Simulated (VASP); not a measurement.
# CsPbBr3: formation energy of a point defect, part 6 of 10

How easily does a point defect form in CsPbBr3? The host is relaxed first, then a supercell is run with and without the defect. The start is a cell from a database of measured crystal structures.

VASP 6.6.1, plane waves and PAW; the level of theory is named at each step.

So far. Step 6 (Reference B): The run ended after 8 ionic steps, 0.099 eV below its first step, once forces and stress met EDIFFG = -0.02. Step 6 (Reference B): Energy at zero smearing: -89.55452 eV.

## Step 7: The defect cell, charge 0

This step: LDA, spin-polarised, with small moments to start from; plane waves and PAW (Pb, Cs_sv, Br, B) (VASP 6.6.1).

System of this step: Cs8BPb8Br24. The cell holds 41 atoms: 8 Pb, 8 Cs, 24 Br and 1 B. Its edges and angles: a = 11.546 Å, b = 11.546 Å, c = 11.546 Å, α = 90.0°, β = 90.0°, γ = 90.0°. It derives from CsPbBr3. Nearest the centre at fractional (0.000, 0.250, 0.000): B41 at 0.03 Å, Br33 at 2.85 Å, Br34 at 2.86 Å, Cs11 at 2.88 Å, Cs9 at 2.88 Å, Br21 at 2.90 Å, Br17 at 2.94 Å, Pb6 at 4.08 Å.

Atoms within 3.3 Å of the defect's centre start slightly displaced, with symmetry off, so that a distortion can develop. The atoms relax at the host's fixed cell.

INCAR reads:

```
SYSTEM = Cs8BPb8Br24
PREC = Normal
ENCUT = 320
EDIFF = 1E-05
NELM = 120
ISMEAR = 0
SIGMA = 0.05
LREAL = Auto
ALGO = Fast
GGA = CA
NBANDS = 168
ISPIN = 2
MAGMOM = 0 0 0 0 0 0 0 0 0 0 0.6 0 0 0 0 0 0 0 0 0 0 0 0 0 0 0 0 0 0 0 0 0 0.6 0.6 0 0 0 0 0 0 0.6
LORBIT = 11
LWAVE = True
LCHARG = .TRUE.
NCORE = 4
LASPH = .TRUE.
IBRION = 2
NSW = 50
ISIF = 2
EDIFFG = -0.03
POTIM = 0.4
MAXMIX = 40
ISYM = 0
```

POSCAR reads:

```
Cs8BPb8Br24
1.0
   11.5461367596      0.0000000000      0.0000000000
    0.0000000000     11.5461367596      0.0000000000
    0.0000000000      0.0000000000     11.5461367596
Pb Cs Br B
8 8 24 1
Direct
    0.2500000000      0.2500000000      0.2500000000
    0.2500000000      0.2500000000      0.7500000000
    0.2500000000      0.7500000000      0.2500000000
    0.2500000000      0.7500000000      0.7500000000
    0.7500000000      0.2500000000      0.2500000000
    0.7500000000      0.2500000000      0.7500000000
    0.7500000000      0.7500000000      0.2500000000
    0.7500000000      0.7500000000      0.7500000000
    0.0023474600      0.0002442700      0.9980681900
    0.0000000000      0.0000000000      0.5000000000
    0.9973767400      0.4994565100      0.9995862900
    0.0000000000      0.5000000000      0.5000000000
    0.5000000000      0.0000000000      0.0000000000
    0.5000000000      0.0000000000      0.5000000000
    0.5000000000      0.5000000000      0.0000000000
    0.5000000000      0.5000000000      0.5000000000
    0.2546811400      0.2534170000      0.0009285700
    0.2500000000      0.2500000000      0.5000000000
    0.2500000000      0.7500000000      0.0000000000
    0.2500000000      0.7500000000      0.5000000000
    0.7488660200      0.2469605400      0.0045193500
    0.7500000000      0.2500000000      0.5000000000
    0.7500000000      0.7500000000      0.0000000000
    0.7500000000      0.7500000000      0.5000000000
    0.2500000000      0.0000000000      0.2500000000
    0.2500000000      0.0000000000      0.7500000000
    0.2500000000      0.5000000000      0.2500000000
    0.2500000000      0.5000000000      0.7500000000
    0.7500000000      0.0000000000      0.2500000000
    0.7500000000      0.0000000000      0.7500000000
    0.7500000000      0.5000000000      0.2500000000
    0.7500000000      0.5000000000      0.7500000000
    0.0004183500      0.2484786400      0.2465151500
    0.9963584700      0.2513061100      0.7525715400
    0.0000000000      0.7500000000      0.2500000000
    0.0000000000      0.7500000000      0.7500000000
    0.5000000000      0.2500000000      0.2500000000
    0.5000000000      0.2500000000      0.7500000000
    0.5000000000      0.7500000000      0.2500000000
    0.5000000000      0.7500000000      0.7500000000
    0.0020463700      0.2521931500      0.0001964100
```

KPOINTS reads:

```
Automatic mesh
0
Gamma
1 1 1
0 0 0
```

PAW data sets: Pb, Cs_sv, Br and B (LDA family, release 64).

On the command line:

```
$ mpirun -np 4 vasp_gam
```

The program printed:

```text
[banner, memory and clock lines left out]
running    4 mpi-ranks, on    1 nodes
[...]
LDA part: xc-table for (Slater(with rela. corr.)+CA(PZ))
 , standard interpolation
 POSCAR, INCAR and KPOINTS ok, starting setup
[...]
entering main loop
       N       E                     dE             d eps       ncg     rms          rms(c)
DAV:   1     0.242649509802E+04    0.24265E+04   -0.90534E+04   672   0.973E+02
DAV:   2     0.251601975087E+03   -0.21749E+04   -0.20938E+04  1096   0.219E+02
DAV:   3    -0.128608440056E+03   -0.38021E+03   -0.37565E+03   800   0.102E+02
DAV:   4    -0.142814127043E+03   -0.14206E+02   -0.14169E+02   760   0.220E+01
[...]
RMM:  21    -0.138128668064E+03   -0.30081E-04   -0.27059E-05   437   0.632E-03    0.712E-02
RMM:  22    -0.138128653289E+03    0.14775E-04   -0.58504E-06   312   0.333E-03    0.124E-02
RMM:  23    -0.138128654773E+03   -0.14840E-05   -0.10840E-06   224   0.189E-03
   1 F= -.13812865E+03 E0= -.13811678E+03  d E =-.138129E+03  mag=     0.9111
[... from here on, the cycles between the ionic steps are left out ...]
   2 F= -.13822500E+03 E0= -.13821335E+03  d E =-.963501E-01  mag=     0.8967
   5 F= -.13848919E+03 E0= -.13847350E+03  d E =-.360531E+00  mag=     0.7859
   9 F= -.13875017E+03 E0= -.13872881E+03  d E =-.124199E+00  mag=     0.6194
  13 F= -.13903713E+03 E0= -.13901426E+03  d E =-.121402E+00  mag=     0.5102
  17 F= -.14051625E+03 E0= -.14049986E+03  d E =-.125944E+01  mag=    -0.8351
  21 F= -.14129587E+03 E0= -.14129535E+03  d E =-.379983E+00  mag=    -0.9988
  25 F= -.14174772E+03 E0= -.14174765E+03  d E =-.222701E+00  mag=    -1.0007
  29 F= -.14197721E+03 E0= -.14197721E+03  d E =-.100169E+00  mag=    -0.9999
  33 F= -.14213486E+03 E0= -.14213485E+03  d E =-.743809E-01  mag=    -0.9999
  37 F= -.14235111E+03 E0= -.14235077E+03  d E =-.113974E+00  mag=    -1.0001
  41 F= -.14256324E+03 E0= -.14256310E+03  d E =-.106389E+00  mag=    -0.9998
  45 F= -.14268488E+03 E0= -.14268488E+03  d E =-.116942E+00  mag=    -1.0000
  49 F= -.14285449E+03 E0= -.14285448E+03  d E =-.153698E+00  mag=    -1.0000
  50 F= -.14273465E+03 E0= -.14273465E+03  d E =-.338641E-01  mag=    -0.9999
[...]
opt :  10.3090  next Energy=  -142.863501 (dE=-0.163E+00)
 writing wavefunctions
```

Run time: 40 min. Hardware: 4 MPI ranks of AMD EPYC 7R43, shared host; peak memory 0.83 GiB.

From OUTCAR (step 7):

```text
 spin component 1
 k-point     1 :       0.0000    0.0000    0.0000
  band No.  band energies     occupation
    ...
    134      -0.0629      1.00000
    135      -0.0443      1.00000
    136       0.0564      1.00000
    137       1.4556      1.00000
    138       2.5255      0.00005
    139       2.7382      0.00000
    140       2.8849      0.00000
    141       2.9206      0.00000
    142       2.9751      0.00000
    143       3.0241      0.00000
    ...

 spin component 2
 k-point     1 :       0.0000    0.0000    0.0000
  band No.  band energies     occupation
    ...
    134      -0.0713      1.00000
    135      -0.0519      1.00000
    136       0.0455      1.00000
    137       1.4504      1.00000
    138       2.2516      0.99995
    139       2.6826      0.00000
    140       2.8604      0.00000
    141       2.9114      0.00000
    142       2.9389      0.00000
    143       3.0032      0.00000
    ...

  Total       -3.6593261     -0.1313954     -6.2027695      0.3069060      0.4624570      2.6040501
  in kB       -3.8089178     -0.1367668     -6.4563362      0.3194521      0.4813620      2.7105026
  external PRESSURE =      -3.4673403 kB  Pullay stress =       0.0000000 kB

 POSITION                                       TOTAL-FORCE (eV/Angst)
 -----------------------------------------------------------------------------------
      2.78079      2.68821      2.72132        -0.145359      0.007708      0.119665
      2.81016      2.85644      8.71577        -0.116407     -0.244089      0.043023
      2.76849      8.71586      2.95977         0.150561      0.036650      0.058760
      2.92998      8.47904      8.53973        -0.127762      0.435928      0.148160
      7.90486      2.59994      3.78461         0.100746      0.925432      0.204804
      8.71800      2.89227      8.57026         0.151205     -0.119826     -0.123268
      8.40997      8.25456      3.14862        -0.053756     -0.042208     -0.299541
      8.39420      8.69480      8.78568         0.033873     -0.005204     -0.013043
      0.19302     11.25140     11.11688        -0.044999      0.005249      0.024029
     11.21073     11.30115      5.32822         0.033958     -0.118822     -0.052118
     11.36831      6.39492      0.00965        -0.036989     -0.050314     -0.019157
      0.23884      5.89261      6.33538         0.076172     -0.112701     -0.020955
      6.04324     11.38032      0.19441        -0.050873     -0.025574      0.038984
      5.72675      0.44330      6.61135        -0.083955     -0.182004     -0.201502
[...]
-----------------------------------------------------------------------------------
    total drift:                               -0.001912      0.016991     -0.034701

  FREE ENERGIE OF THE ION-ELECTRON SYSTEM (eV)
  ---------------------------------------------------
  free  energy   TOTEN  =      -142.7346538893 eV

  energy  without entropy=     -142.7346383185  energy(sigma->0) =     -142.73464610

 magnetization (x)
# of ion       s       p       d       tot
------------------------------------------
    1       -0.001  -0.008  -0.001  -0.010
    2       -0.000  -0.007  -0.000  -0.008
    3       -0.000  -0.004  -0.000  -0.004
    4       -0.000  -0.001  -0.000  -0.002
    5       -0.005  -0.321  -0.002  -0.328
    6       -0.000  -0.060  -0.001  -0.061
    7       -0.000  -0.035  -0.000  -0.036
    8       -0.000  -0.007  -0.000  -0.007
    9       -0.000  -0.000  -0.000  -0.000
   10       -0.000  -0.000  -0.000  -0.000
   11        0.000   0.000  -0.000  -0.000
   12       -0.000  -0.000  -0.000  -0.000
   13       -0.000  -0.000  -0.000  -0.000
[...]
--------------------------------------------------
tot         -0.021  -0.514  -0.025  -0.560

[... 4 parts as in an earlier step ...]

[... 7 further parts left out ...]
[key lines of the parts left out:]
E-fermi :   2.3885
```

Step by step (22 of 50):

```
step  energy less that of the first step (eV)  largest force (eV/Å)
   1                                   0.0000                1.1132
   3                                  -0.2883                0.5470
   6                                  -0.4543                0.2934
   8                                  -0.5515                0.2586
  10                                  -0.6450                0.4552
  13                                  -0.9085                0.6453
  15                                  -1.3419                1.1081
  17                                  -2.3876                0.8077
  20                                  -3.0596                0.4325
  22                                  -3.3487                0.3659
  24                                  -3.5459                0.4011
  27                                  -3.7484                0.3559
  29                                  -3.8486                0.3065
  31                                  -3.9318                0.3116
  34                                  -4.0773                0.1386
  36                                  -4.1771                0.2688
  38                                  -4.2993                0.1809
  41                                  -4.4346                0.2742
  43                                  -4.4393                0.3756
  45                                  -4.5562                0.2375
  48                                  -4.6358                0.2800
  50                                  -4.6060                0.9532
```

The atoms that moved most (Å):

```
atom      dx      dy      dz  length
 B41  -1.144   0.529   0.927   1.565
Br20   0.028   1.349  -0.178   1.361
Br22   1.345   0.083   0.035   1.348
 Pb5  -0.755  -0.287   0.898   1.208
Br40   0.011  -0.130  -1.166   1.173
Br25   0.006  -0.065  -1.162   1.163
Br29  -0.732  -0.068   0.881   1.147
Br34   0.076   0.812   0.502   0.957
```

The run used up its steps with a largest force of 0.95 eV/Å at its last finished step, so it is continued.

## Step 8: Going on with the relaxation, charge 0

The relaxation goes on from where it stopped.

INCAR: that of step 7 with these lines changed.

```diff
@@ -22,3 +22,3 @@
 EDIFFG = -0.03
-POTIM = 0.4
+POTIM = 0.25
 MAXMIX = 40
```

POSCAR reads:

```
Cs8BPb8Br24
1.0
   11.5461367596      0.0000000000      0.0000000000
    0.0000000000     11.5461367596      0.0000000000
    0.0000000000      0.0000000000     11.5461367596
Pb Cs Br B
8 8 24 1
Direct
    0.2408417178      0.2328232775      0.2356912585
    0.2433855593      0.2473938392      0.7548643002
    0.2397758805      0.7548723380      0.2563425053
    0.2537624643      0.7343614872      0.7396175689
    0.6846322938      0.2251782535      0.3277814383
    0.7550573322      0.2504966975      0.7422622630
    0.7283794190      0.7149200117      0.2726985841
    0.7270139700      0.7530486605      0.7609196037
    0.0167174640      0.9744734759      0.9628227397
    0.9709509680      0.9787820166      0.4614723832
    0.9845982840      0.5538576617      0.0008357849
    0.0206855472      0.5103535687      0.5487015102
    0.5233995350      0.9856389550      0.0168377531
    0.4959884817      0.0383934353      0.5726030538
    0.4845925816      0.4806560327      0.0065864825
    0.4830439588      0.5042414654      0.4854059424
    0.2193626044      0.3240583322      0.0083926510
    0.2665174334      0.2816750870      0.5016962562
    0.2450794130      0.7127897701      0.9859490039
    0.2524130641      0.8668645607      0.4845986303
    0.7730361458      0.1899915984      0.0056589152
    0.8664630335      0.2572105973      0.5030540696
    0.7654542249      0.7953684562      0.0228728658
    0.8060621671      0.7140394693      0.5170209319
    0.2505476528      0.9943352120      0.1493958552
    0.2937583942      0.9776784804      0.7982463588
    0.2651146338      0.4928330934      0.2680576484
    0.3200130281      0.4813872853      0.7415828865
    0.6866233243      0.9941520385      0.3262898386
    0.7930351121      0.9998216051      0.6960169737
    0.7547748933      0.4737986982      0.2086903998
    0.7586934538      0.5049849225      0.7601275006
    0.9636764482      0.1922783905      0.2081986453
    0.0029137122      0.3215908784      0.7960346854
    0.9892918274      0.7675300071      0.2317442717
    0.0031181030      0.7595180576      0.7458266227
    0.4809121584      0.2330283295      0.1831030936
    0.4985797660      0.2179966908      0.8073062669
    0.4899395194      0.7228992364      0.1775694959
    0.5009299424      0.7387405492      0.6490021962
    0.9029590375      0.2979936975      0.0805062651
```

KPOINTS is that of step 7.

On the command line:

```
$ mpirun -np 4 vasp_gam
```

The program printed:

```text
[... set-up lines as in an earlier step ...]
 entering main loop
       N       E                     dE             d eps       ncg     rms          rms(c)
DAV:   1     0.226818027192E+04    0.22682E+04   -0.91538E+04   680   0.967E+02
DAV:   2     0.163732803170E+03   -0.21044E+04   -0.20372E+04   952   0.222E+02
DAV:   3    -0.139420031610E+03   -0.30315E+03   -0.30066E+03   776   0.940E+01
DAV:   4    -0.148666693310E+03   -0.92467E+01   -0.92018E+01   760   0.194E+01
[...]
RMM:  14    -0.142734613800E+03   -0.34520E-04   -0.23821E-04   635   0.209E-02    0.367E-02
RMM:  15    -0.142734647787E+03   -0.33987E-04   -0.83429E-05   599   0.132E-02    0.166E-02
RMM:  16    -0.142734652185E+03   -0.43976E-05   -0.23286E-05   433   0.662E-03
   1 F= -.14273465E+03 E0= -.14273464E+03  d E =-.142735E+03  mag=     1.0000
[... from here on, the cycles between the ionic steps are left out ...]
   2 F= -.14281209E+03 E0= -.14281208E+03  d E =-.774364E-01  mag=     0.9999
   5 F= -.14295511E+03 E0= -.14295511E+03  d E =-.220459E+00  mag=     0.9998
   9 F= -.14308444E+03 E0= -.14308444E+03  d E =-.345269E-01  mag=     1.0000
  13 F= -.14325590E+03 E0= -.14325590E+03  d E =-.131037E+00  mag=     0.9999
  17 F= -.14342950E+03 E0= -.14342950E+03  d E =-.160517E+00  mag=     1.0000
  21 F= -.14378203E+03 E0= -.14378203E+03  d E =-.319525E+00  mag=     1.0000
  25 F= -.14395849E+03 E0= -.14395849E+03  d E =-.129845E+00  mag=     1.0000
  29 F= -.14467064E+03 E0= -.14467064E+03  d E =-.102856E+00  mag=     1.0000
  33 F= -.14495323E+03 E0= -.14495323E+03  d E =-.130223E+00  mag=     1.0000
  37 F= -.14506042E+03 E0= -.14506042E+03  d E =-.547451E-01  mag=     1.0000
  41 F= -.14515819E+03 E0= -.14515818E+03  d E =-.577982E-01  mag=     0.9999
  45 F= -.14520472E+03 E0= -.14520472E+03  d E =-.111961E-01  mag=     1.0000
  49 F= -.14524956E+03 E0= -.14524955E+03  d E =-.307132E-01  mag=     0.9999
  50 F= -.14525575E+03 E0= -.14525575E+03  d E =-.369088E-01  mag=     0.9999
[...]
writing wavefunctions
```

Wall time 27 min (4 MPI ranks); peak memory 0.84 GiB.

Parts of OUTCAR (step 8):

```text
 spin component 1
 k-point     1 :       0.0000    0.0000    0.0000
  band No.  band energies     occupation
    ...
    135      -0.1309      1.00000
    136       0.0444      1.00000
    137       0.5457      1.00000
    138       2.4037      0.99996
    139       2.7688      0.00000
    140       2.8187      0.00000
    141       2.9159      0.00000
    142       2.9700      0.00000
    143       3.0622      0.00000
    144       3.1279      0.00000
    ...

 spin component 2
 k-point     1 :       0.0000    0.0000    0.0000
  band No.  band energies     occupation
    ...
    133      -0.3354      1.00000
    134      -0.2216      1.00000
    135      -0.1236      1.00000
    136       0.0574      1.00000
    137       0.6868      1.00000
    138       2.6816      0.00004
    139       2.7921      0.00000
    140       2.8416      0.00000
    141       2.9229      0.00000
    142       2.9948      0.00000
    ...

  Total       -4.6690843     -4.6155348     -7.8822777      0.2378554      0.8581888      0.6850354
  in kB       -4.8599545     -4.8042159     -8.2045020      0.2475788      0.8932712      0.7130394
  external PRESSURE =      -5.9562241 kB  Pullay stress =       0.0000000 kB

 POSITION                                       TOTAL-FORCE (eV/Angst)
 -----------------------------------------------------------------------------------
      2.78252      2.79571      2.71677        -0.055853      0.011252      0.022528
      3.09878      2.82632      8.87482        -0.028886      0.044776     -0.043042
      2.73198      8.89792      3.13412        -0.000628     -0.021324     -0.041397
      3.01484      8.57520      8.61865         0.032936     -0.020312      0.002867
      8.21070      3.09335      3.80409         0.032950     -0.093436     -0.027810
      9.01963      2.99474      8.02868         0.130516      0.042974      0.052674
      8.37610      8.64790      2.86861         0.052949     -0.049139      0.017852
      8.50893      8.47433      8.37822        -0.029753     -0.067463     -0.065316
      0.21136     11.11608     10.95026        -0.024168      0.023583     -0.029337
     10.87453     11.03664      5.27083        -0.019841     -0.051702      0.029310
     11.31091      6.26743      0.07232        -0.038039     -0.015488      0.041384
      0.75461      5.75396      6.41546         0.005830     -0.005229      0.049368
      6.10445      0.07522      0.43323         0.025424     -0.020725      0.019871
      5.61175      0.35197      6.43653        -0.004542     -0.022682      0.008195
[...]
-----------------------------------------------------------------------------------
    total drift:                                0.001818      0.004879     -0.029780

  FREE ENERGIE OF THE ION-ELECTRON SYSTEM (eV)
  ---------------------------------------------------
  free  energy   TOTEN  =      -145.2557540701 eV

  energy  without entropy=     -145.2557415725  energy(sigma->0) =     -145.25574782

 magnetization (x)
# of ion       s       p       d       tot
------------------------------------------
    1        0.001   0.024   0.001   0.025
    2        0.000   0.006   0.000   0.006
    3        0.000   0.001   0.000   0.001
    4        0.000   0.002   0.000   0.002
    5        0.003   0.148   0.006   0.156
    6        0.000   0.009   0.000   0.010
    7        0.001   0.066   0.000   0.067
    8        0.000   0.011   0.000   0.012
    9        0.000   0.000   0.000   0.000
   10        0.000   0.000   0.000   0.000
   11        0.000   0.000   0.000   0.000
   12        0.000   0.000   0.000   0.000
   13        0.000   0.000   0.001   0.001
[...]
--------------------------------------------------
tot          0.039   0.507   0.034   0.581

[... 5 parts as in an earlier step ...]

[... 6 further parts left out ...]
[key lines of the parts left out:]
E-fermi :   2.5427
```

The relaxation used up its NSW steps before the forces met EDIFFG.

## Going back to the unfinished relaxation

The relaxation in step 8 stopped after 50 ionic steps without meeting its force threshold of 0.03 eV/Å, because NSW = 50 allowed no more. The sign is a missing line: its log doesn't end with «reached required accuracy». So its last structure isn't yet a minimum, and its CONTCAR becomes the POSCAR of a further run.

The first run and the new tries:

| run | outcome | wall time |
| --- | --- | --- |
| first run | not converged after 50 ionic steps | 27 min |
| a restart from CONTCAR | converged after 42 ionic steps | 4.1 min |

The first run was on 4 MPI ranks of AMD EPYC 7R43 (Zen 3), shared host. The rerun used another build of VASP 6.6.1, on 16 MPI ranks of AMD EPYC (Zen 4) in a virtual machine, shared host. The input that worked differs from the first in these lines:

```diff
-NSW = 50
+NSW = 200
```

Started by `mpirun -np 16 vasp_gam`, it ends with:

```text
RMM:   2    -0.145414491954E+03   -0.26313E-03   -0.21745E-03   672   0.926E-02    0.724E-02
RMM:   3    -0.145414471660E+03    0.20294E-04   -0.38366E-04   667   0.373E-02    0.382E-02
RMM:   4    -0.145414472425E+03   -0.76427E-06   -0.98752E-05   621   0.180E-02
  42 F= -.14541447E+03 E0= -.14541447E+03  d E =-.557664E-03  mag=     1.0000
 trial-energy change:   -0.000558  1 .order   -0.000491   -0.000572   -0.000410
 step:   7.0509(harm=  7.0509)  dis= 0.00489  next Energy=  -145.414924 (dE=-0.101E-02)
 reached required accuracy - stopping structural energy minimisation
 writing wavefunctions
```

Among its results: energy -145.4145 eV; gap 0.286 eV; pressure -0.76 GPa; moment of the cell 1.000 μB. The further steps changed the free energy by -158.7 meV for the cell. Wherever the unfinished run's energy is used above, it is off by that much.

[end of part 6 of 10]

[Lines on the potential files, build, host, timing and source positions are cut from VASP's logs without a mark.]

[Logs are printed without paths, hosts, clocks, repeated set-up lines and the standing remarks that a program may print on its own settings, such as how far it seeks lower states.]

[Hosts, paths, dates, database ids (printed as entryN), source tags and the programs' standing remarks are cut or masked in the printed files.]

[In band tables of VASP the shares of atoms and orbitals are scaled to a sum of 1 inside the atoms' spheres.]

[Runs that stopped without an error message from VASP are left out.]
